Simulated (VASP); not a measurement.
# GaN (P6_3mc) in VASP: a series of runs

One crystal, GaN, is run at these levels: PBEsol, LDA, PBE, PBE+D3(BJ); tasks: relaxation of cell and atoms.

All numbers are computed with VASP 6.6.1; they aren't measurements. Logs are shortened: lines on timing, memory, paths and dates and some standing lists are left out, and cuts for length are marked.

### Step 1. The structure

Symmetry: P6_3mc, No. 186, hexagonal system. The conventional cell has a = 3.189 Å, b = 3.189 Å, c = 5.192 Å, α = 90.00°, β = 90.00°, γ = 120.00°. Ga (site symmetry 3m) is surrounded by 4 N at 1.95 to 1.96 Å. N (site symmetry 3m) is surrounded by 4 Ga at 1.95 to 1.96 Å.

The cell is a database's computed one.

### Step 2. Relaxation of cell and atoms, PBEsol

Input file INCAR:

```
PREC = Accurate
ENCUT = 600
EDIFF = 1E-7
ISMEAR = 0
SIGMA = 0.02
LREAL = F
LASPH = T
NELM = 60
ALGO = Normal
ISIF = 3
LWAVE = F
LCHARG = F
GGA = PS
IBRION = 2
NSW = 90
EDIFFG = -0.005
```

Input file KPOINTS:

```
regular mesh
0
Gamma
  12 12 6
```

Input file POSCAR:

```
GaN
1.0
    3.1889304000      0.0000000000      0.0000000000
   -1.5944652000      2.7616947400      0.0000000000
    0.0000000000      0.0000000000      5.1923572500
Ga N
2 2
Direct
    0.6666666700      0.3333333300      0.4990837100
    0.3333333300      0.6666666700      0.9990837100
    0.6666666700      0.3333333300      0.8759162900
    0.3333333300      0.6666666700      0.3759162900
```

Potentials or basis: VASP PAW PBE potentials, release 64 (Ga_d, N).

On the command line:

```console
$ cat potpaw_PBE.64/Ga_d/POTCAR potpaw_PBE.64/N/POTCAR > POTCAR
$ mpirun -np 1 vasp_std > vasp.out
```

OUTCAR:

```text
PREC = Accurate
   ENCUT = 600
   EDIFF = 1E-7
   ISMEAR = 0
   LREAL = F
   LASPH = T
   NELM = 60
   ISIF = 3
   GGA = PS
   IBRION = 2
   NSW = 90
   EDIFFG = -0.005

 ion  position               nearest neighbor table
   1  0.667  0.333  0.499-   4 1.95   4 1.95   4 1.95   3 1.96
   2  0.333  0.667  0.999-   3 1.95   3 1.95   3 1.95   4 1.96
   3  0.667  0.333  0.876-   2 1.95   2 1.95   2 1.95   1 1.96
   4  0.333  0.667  0.376-   1 1.95   1 1.95   1 1.95   2 1.96

  LATTYP: Found a hexagonal cell.
 ALAT       =     3.1889304000
 C/A-ratio  =     1.6282441442

  Lattice vectors:

 A1 = (   3.1889304000,   0.0000000000,   0.0000000000)
 A2 = (  -1.5944652000,   2.7616947400,   0.0000000000)
 A3 = (   0.0000000000,   0.0000000000,   5.1923572500)

Analysis of symmetry for initial positions (statically):
=====================================================================
 Subroutine PRICEL returns:
 Original cell was already a primitive cell.

 Routine SETGRP: Setting up the symmetry group for a
 hexagonal supercell.

 Subroutine GETGRP returns: Found 12 space group operations
 (whereof  6 operations were pure point group operations)
 out of a pool of 24 trial point group operations.

The static configuration has the point symmetry C_3v.
 The point group associated with its full space group is C_6v.

Analysis of symmetry for dynamics (positions and initial velocities):
=====================================================================
 Subroutine PRICEL returns:
 Original cell was already a primitive cell.

 Routine SETGRP: Setting up the symmetry group for a
 hexagonal supercell.

 Subroutine GETGRP returns: Found 12 space group operations
 (whereof  6 operations were pure point group operations)
 out of a pool of 24 trial point group operations.

The dynamic configuration has the point symmetry C_3v.
 The point group associated with its full space group is C_6v.

 Subroutine INISYM returns: Found 12 space group operations
 (whereof  6 operations are pure point group operations),
 and found     1 'primitive' translations

----------------------------------------------------------------------------------------

                                     Primitive cell

  volume of cell :      45.7283

  direct lattice vectors                    reciprocal lattice vectors
     3.188930400  0.000000000  0.000000000     0.313584768  0.181048250  0.000000000
    -1.594465200  2.761694740  0.000000000     0.000000000  0.362096500  0.000000000
     0.000000000  0.000000000  5.192357250     0.000000000  0.000000000  0.192590754

  length of vectors
     3.188930400  3.188930402  5.192357250     0.362096500  0.362096500  0.192590754

  position of ions in fractional coordinates (direct lattice)
     0.666666670  0.333333330  0.499083710
     0.333333330  0.666666670  0.999083710
     0.666666670  0.333333330  0.875916290
     0.333333330  0.666666670  0.375916290

  ion indices of the primitive-cell ions
   primitive index   ion index
                 1           1
                 2           2
                 3           3
                 4           4

----------------------------------------------------------------------------------------

 KPOINTS: regular mesh

Automatic generation of k-mesh.
 Grid dimensions read from file:
 generate k-points for:   12   12    6

 Generating k-lattice:

  Cartesian coordinates                     Fractional coordinates (reciprocal lattice)
     0.026132064  0.015087354  0.000000000     0.083333333  0.000000000  0.000000000
     0.000000000  0.030174708  0.000000000     0.000000000  0.083333333  0.000000000
     0.000000000  0.000000000  0.032098459     0.000000000  0.000000000  0.166666667

  Length of vectors
     0.030174708  0.030174708  0.032098459

  Shift w.r.t. Gamma in fractional coordinates (k-lattice)
     0.000000000  0.000000000  0.000000000

 Subroutine IBZKPT returns following result:
 ===========================================

 Found     76 irreducible k-points:

 Following reciprocal coordinates:
            Coordinates               Weight
  0.000000  0.000000  0.000000      1.000000
  0.083333  0.000000  0.000000      6.000000
  0.166667 -0.000000  0.000000      6.000000
  0.250000  0.000000  0.000000      6.000000
  0.333333  0.000000  0.000000      6.000000
  0.416667  0.000000  0.000000      6.000000
[... 16 lines left out ...]
  0.250000  0.000000  0.166667     12.000000
  0.333333  0.000000  0.166667     12.000000
 [... further k-points ...]
   k-points           NKPTS =     76   k-points in BZ     NKDIM =     76   number of bands    NBANDS=     22
   number of dos      NEDOS =    301   number of ions     NIONS =      4
   total plane-waves  NPLWV =  32928
   dimension x,y,z NGX =    28 NGY =   28 NGZ =   42
   dimension x,y,z NGXF=    56 NGYF=   56 NGZF=   84
   ions per type =               2   2
   NGX,Y,Z   is equivalent  to a cutoff of  14.60, 14.60, 13.45 a.u.
   NGXF,Y,Z  is equivalent  to a cutoff of  29.19, 29.19, 26.89 a.u.
 SYSTEM =  unknown system
   PREC   = accura    normal or accurate (medium, high low for compatibility)
   ISTART =      0    job   : 0-new  1-cont  2-samecut
   ICHARG =      2    charge: 1-file 2-atom 10-const
   ISPIN  =      1    spin polarized calculation?
   LNONCOLLINEAR =      F non collinear calculations
   LSORBIT =      F    spin-orbit coupling
   LASPH  =      T    aspherical Exc in radial PAW
   ENCUT  =  600.0 eV  44.10 Ry    6.64 a.u.   6.37  6.37 10.37*2*pi/ulx,y,z
   NELM   =     60;   NELMIN=  2; NELMDL= -5     # of ELM steps
   EDIFF  = 0.1E-06   stopping-criterion for ELM
   LREAL  =      F    real-space projection
   EDIFFG = -.5E-02   stopping-criterion for IOM
   NSW    =     90    number of steps for IOM
   IBRION =      2    ionic relax: 0-MD 1-quasi-New 2-CG
   NFREE  =      1    steps in history (QN), initial steepest desc. (CG)
   ISIF   =      3    stress and relaxation
   ISYM   =      2    0-nonsym 1-usesym 2-fastsym
   POTIM  = 0.5000    time-step for ionic-motion
   TEBEG  =    0.0;   TEEND  =   0.0 temperature during run
   PSTRESS=    0.0 pullay stress
   NELECT =      36.0000    total number of electrons
   NUPDOWN=      -1.0000    fix difference up-down
   EMIN   =  10.00;   EMAX   =-10.00  energy-range for DOS
   EFERMI =   0.00;   METHOD = LEGACY
   ISMEAR =     0;   SIGMA  =   0.02  broadening in eV -4-tet -1-fermi 0-gaus
   EFERMI_NEDOS =   21; number of points for ismear=-14 and -15
   IALGO  =     38    algorithm
   IMIX   =      4    mixing-type and parameters
     AMIX     =   0.40;   BMIX     =  1.00
     AMIX_MAG =   1.60;   BMIX_MAG =  1.00
  volume/ion in A,a.u.               =      11.43        77.15
  Fermi-wavevector in a.u.,A,eV,Ry     =   1.511636  2.856578 31.089905  2.285044
  Thomas-Fermi vector in A             =   2.621667
   LORBIT       =      0    0 simple, 1 ext, 2 COOP (PROOUT), +10 PAW based schemes
   GGA     = PS    functional components
   LHFCALC =     F    Hartree Fock is set to
   AEXX    =    0.0000 exact exchange contribution
   IVDW    =     0    specifies the selected vdW correction
   LEPSILON=     F    determine dielectric tensor
   LRPA    =     F    only Hartree local field effects (RPA)
 conjugate gradient relaxation of ions
 non-spin polarized calculation
 Gauss-broadening in eV      SIGMA  =   0.02
  energy-cutoff  :      600.00
  volume of cell :       45.73
 maximum number of plane-waves:      1550
 NGX is ok and might be reduce to    28
   NGX = 13   NGY = 13   NGZ = 21

--------------------------------------- Ionic step        1  -------------------------------------------

 number of electron      35.9999997 magnetization

 Free energy of the ion-electron system (eV)
  ---------------------------------------------------
  ext. energy  EPLUGINS =         0.00000000
  ---------------------------------------------------
  free energy    TOTEN  =       -26.27125527 eV

  energy without entropy =      -26.27125527  energy(sigma->0) =      -26.27125527

------------------------ aborting loop because EDIFF is reached ----------------------------------------

  FORCE on cell =-STRESS in cart. coord.  units (eV):
  Direction    XX          YY          ZZ          XY          YZ          ZX
  --------------------------------------------------------------------------------------
  -------------------------------------------------------------------------------------
  Total       -0.4074882     -0.4074882     -0.3577176      0.0000000      0.0000000      0.0000000
  in kB      -14.2771095    -14.2771095    -12.5333047      0.0000000      0.0000000      0.0000000
  external PRESSURE =     -13.6958412 kB  Pullay stress =       0.0000000 kB
[... 137 lines left out ...]
  energy  without entropy=      -26.2726871909  energy(sigma->0) =      -26.27268719

--------------------------------------- Ionic step        5  -------------------------------------------

 number of electron      35.9999995 magnetization

 Free energy of the ion-electron system (eV)
  ---------------------------------------------------
  ext. energy  EPLUGINS =         0.00000000
  ---------------------------------------------------
  free energy    TOTEN  =       -26.27269510 eV

  energy without entropy =      -26.27269510  energy(sigma->0) =      -26.27269510

 E-fermi :   5.4054     XC(G=0): -11.9390

 val. band max:        5.2569268455   @ k =   0.0000   0.0000   0.0000
 cond. band min:       7.1647558356   @ k =   0.0000   0.0000   0.0000
 fundamental gap:      1.9078289901
 Fermi energy:         5.4054446075

 k-point     1 :       0.0000    0.0000    0.0000
  band No.  band energies     occupation
      1     -10.7775      2.00000
      2      -9.8018      2.00000
      3      -8.1495      2.00000
      4      -8.1338      2.00000
      5      -8.1338      2.00000
      6      -8.0706      2.00000
[... 574 lines left out ...]
      6      -7.9224      2.00000
[... 14 lines left out ...]
     21      12.2213      0.00000
     22      13.4852      0.00000

 [... further k-points ...]

------------------------ aborting loop because EDIFF is reached ----------------------------------------

  FORCE on cell =-STRESS in cart. coord.  units (eV):
  Direction    XX          YY          ZZ          XY          YZ          ZX
  --------------------------------------------------------------------------------------
  -------------------------------------------------------------------------------------
  Total       -0.0028792     -0.0028792      0.0143301      0.0000000      0.0000000      0.0000000
  in kB       -0.1016165     -0.1016165      0.5057514      0.0000000      0.0000000      0.0000000
  external PRESSURE =       0.1008394 kB  Pullay stress =       0.0000000 kB
[... 19 lines left out ...]
  FREE ENERGIE OF THE ION-ELECTRON SYSTEM (eV)
  ---------------------------------------------------
  free  energy   TOTEN  =       -26.2726951030 eV

  energy  without entropy=      -26.2726951030  energy(sigma->0) =      -26.27269510

 reached required accuracy - stopping structural energy minimisation
```

Run time: 4.1 min. Hardware: 1 thread of Intel Xeon Platinum 8259CL at 2.50GHz (Skylake/Cascade Lake), shared host; peak memory 0.24 GiB.

Results:

- Free energy: -26.2727 eV
- Relaxed volume: 11.35 Å³/atom
- Relaxed cell: a = 3.181 Å, b = 3.181 Å, c = 5.181 Å, α = 90.00°, β = 90.00°, γ = 120.00°
- Space group after relaxing (to 0.05 Å): P6_3mc (No. 186)
- Energy gained by relaxing: 0.4 meV/atom
- Ionic steps: 5
- Pressure after relaxing: 0.0 GPa
- Band gap on the k mesh: 1.91 eV, direct

Forces on the atoms (eV/Å):
```
Ga   0.000  0.000  0.002
Ga   0.000  0.000  0.002
N    0.000  0.000 -0.002
N    0.000  0.000 -0.002
```

Step by step:
```
step  energy change (eV)  largest force (eV/Å)  pressure (GPa)  volume (Å³)
   1              0.0000                0.0052           -1.37        45.73
   2             -0.0002                0.0083            1.33        45.08
   3             -0.0014                0.0068            0.03        45.39
   4             -0.0014                0.0068           -0.11        45.40
   5             -0.0014                0.0022            0.01        45.40
```

Final structure:
```xyz
4
Lattice="3.1807 0.0000 0.0000 -1.5903 2.7545 0.0000 0.0000 0.0000 5.1815" Properties=species:S:1:pos:R:3 pbc="T T T"
Ga    1.5903    0.9182    2.5864
Ga    0.0000    1.8364    5.1772
N     1.5903    0.9182    4.5382
N     0.0000    1.8364    1.9474
```

Caveat: the PAW data sets were made with another functional, which shifts forces and pressure a little.

(Continued in part 2 of 2.)
